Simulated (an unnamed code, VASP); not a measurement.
Two plane-wave programs on MgO

INCAR

```
SYSTEM = MgO
  PREC = Accurate
  ENCUT = 600
  EDIFF = 1E-6
  ISMEAR = 0
  SIGMA = 0.05
  LREAL = .FALSE.
  LASPH = .TRUE.
  NELM = 120
  ALGO = Normal
  ISIF = 2
  LWAVE = .FALSE.
  LCHARG = .TRUE.
  GGA = PS
  LELF = .TRUE.
  LVHAR = .TRUE.
  NBANDS = 15
  GGA_COMPAT = .FALSE.
```

Contents of KPOINTS:

```
regular mesh
0
G
  10 10 10
  0 0 0
```

Contents of POSCAR:

```
MgO
1.0
    0.0000000000      2.4648506248      1.6021529061
    2.4648506248      0.0000000000      1.6021529061
    2.4648506248      2.4648506248      0.0000000000
Mg O
1 1
Direct
    0.0000000000      0.0000000000      0.0000000000
    0.5000000000      0.5000000000      0.5000000000
```

Input for the unnamed code:

```yaml
crystal:
  lattice:
    - [0.0, 2.4648506248, 1.6021529061]
    - [2.4648506248, 0.0, 1.6021529061]
    - [2.4648506248, 2.4648506248, 0.0]
  atoms:
    - { symbol: Mg, position: [0.0, 0.0, 0.0] }
    - { symbol: O, position: [0.5, 0.5, 0.5] }
basis:
  ecutwfc: 420
kpoints:
  mp_grid: { grid: [10, 10, 10] }
hamiltonian:
  xc: pbesol
scf:
  occupations: { method: gaussian, width: 0.05 }
output:
  forces: true
  stress: true
  eigenvalues: true
```

Alike in both runs: task single point; functional PBEsol; k mesh 10 × 10 × 10; occupations gaussian, width 0.05 eV; no spin polarisation.

|  | VASP | unnamed code |
| --- | --- | --- |
| version | VASP 6.6.1 | unnamed code |
| potentials or method | VASP PAW PBE potentials, release 64 (Mg_sv, O), cutoff 600 eV | scalar-relativistic, plane waves, PAW |
| valence electrons in the cell | 16 | 16 |

```tsv
	VASP	unnamed code	unnamed code less VASP
gap on the k mesh at the Fermi level (eV)	3.33	3.33	+0.005
least direct gap on the mesh (eV)	3.33	3.33	+0.004
```

VASP's potentials were made for PBE, not for PBEsol.

Noted on VASP's run: the cutoff is short for stress, so the pressure is rough.

A closer look at the VASP input:

There is a fault in the input of the VASP run above. ENCUT = 600 eV leaves little margin over the default cutoff (ENMAX) of the Mg_sv potential. An incomplete basis shows most in the stress, where it acts as a false pressure (Pulay stress), and so also in a relaxed cell. The usual choice for stresses is about 1.3 times the largest ENMAX.

So the calculation was run again with this line in the INCAR, and nothing else changed:

```
ENCUT = 650
```

|  | first run | second run |
| --- | --- | --- |
| pressure (GPa) | 72.02 | 71.56 |
| gap on the k mesh (eV) | 3.33 | 3.33 |

With the change the pressure falls by 0.46 GPa. As far as this setting goes, the second run's values are the better ones. The other settings and the input cell are as before, and weren't tested.

Both runs used VASP 6.6.1, the later one in a build with local bug fixes that don't change this comparison.

Launch commands:

- VASP: `mpirun -np 1 vasp_std > vasp.out`
- unnamed code: `dft run input.yaml --threads 1 --pin off --max-ram 2560MiB --backend cpu --events-out ev --progress --plain --runs-dir out`
